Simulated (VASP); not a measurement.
Set up this calculation in VASP 6.6.1, as the native input.

- Task: density of states
- Functional: LDA
- Potentials or basis: VASP PAW LDA potentials, release 64 (Mg_sv, O)
- Cutoff: 520 eV
- k mesh: 10 × 10 × 10
- Occupations: gaussian, width 0.02 eV
- Spin: no spin polarisation
- Dipole correction: no
- k mesh for the DOS: 15 × 15 × 15
- Occupations for the DOS: tetrahedron
- Further INCAR settings: ALGO = Normal; EDIFF = 1e-06; NBANDS = 15

Crystal: MgO.

```
CELL_PARAMETERS angstrom
0.00000 2.12685 2.12685
2.12685 0.00000 2.12685
2.12685 2.12685 0.00000
ATOMIC_POSITIONS crystal
Mg 0.00000 0.00000 0.00000
O 0.50000 0.50000 0.50000
```

These files were run (other wordings do the same):

POSCAR

```
MgO
1.0
    0.0000000000      2.1268522620      2.1268522620
    2.1268522620      0.0000000000      2.1268522620
    2.1268522620      2.1268522620      0.0000000000
Mg O
1 1
Direct
    0.0000000000      0.0000000000      0.0000000000
    0.5000000000      0.5000000000      0.5000000000
```

INCAR.step1

```
SYSTEM = MgO
PREC = Accurate
ENCUT = 520
EDIFF = 1E-6
ISMEAR = 0
SIGMA = 0.02
LREAL = .False.
LASPH = .True.
NELM = 120
ALGO = Normal
ISIF = 2
LWAVE = .False.
LCHARG = .True.
NBANDS = 15
GGA_COMPAT = .False.
NEDOS = 2001
LORBIT = 11
```

KPOINTS.step1

```
regular mesh
0
Gamma
  10 10 10
  0 0 0
```

INCAR.step2

```
SYSTEM = MgO
PREC = Accurate
ENCUT = 520
EDIFF = 1E-6
ISMEAR = -5
SIGMA = 0.02
LREAL = .False.
LASPH = .True.
NELM = 120
ALGO = Normal
ISIF = 2
LWAVE = .False.
LCHARG = .False.
LORBIT = 10
NBANDS = 15
NEDOS = 1001
ICHARG = 11
GGA_COMPAT = .False.
```

KPOINTS.step2

```
regular mesh
0
Gamma
  15 15 15
  0 0 0
```

Potentials or basis: VASP PAW LDA potentials, release 64 (Mg_sv, O).

Command:

```console
$ cat potpaw_LDA.64/Mg_sv/POTCAR potpaw_LDA.64/O/POTCAR > POTCAR
$ cp INCAR.step1 INCAR
$ cp KPOINTS.step1 KPOINTS
$ mpirun -np 1 vasp_std > vasp.out
$ cp INCAR.step2 INCAR
$ cp KPOINTS.step2 KPOINTS
$ mpirun -np 1 vasp_std > vasp.out
```

Results of the run:

```json
{
 "Valence electrons inside the program's atomic spheres": "Mg 8.12; O 5.05"
}
```

Wall time 21 s on 1 thread of AMD EPYC 7R13 Processor (Zen 3), with other jobs on the host, peak memory 0.11 GiB.

A closer look at the VASP input:

There is a fault in the input of the VASP run above. ENCUT = 520 eV leaves little margin over the default cutoff (ENMAX) of the Mg_sv potential. An incomplete basis shows most in the stress, where it acts as a false pressure (Pulay stress), and so also in a relaxed cell. The usual choice for stresses is about 1.3 times the largest ENMAX.

So the calculation was run again with this line in the INCAR, and nothing else changed:

```
ENCUT = 650
```

|  | first run | second run |
| --- | --- | --- |
| pressure (GPa) | -11.49 | -10.30 |

With the change the pressure rises by 1.19 GPa. As far as this setting goes, the second run's values are the better ones. The other settings and the input cell are as before, and weren't tested.

Both runs used VASP 6.6.1, the later one in a build with local bug fixes that don't change this comparison. The second took 40 s on one core of an Intel Xeon Platinum 8375C, on a shared host.
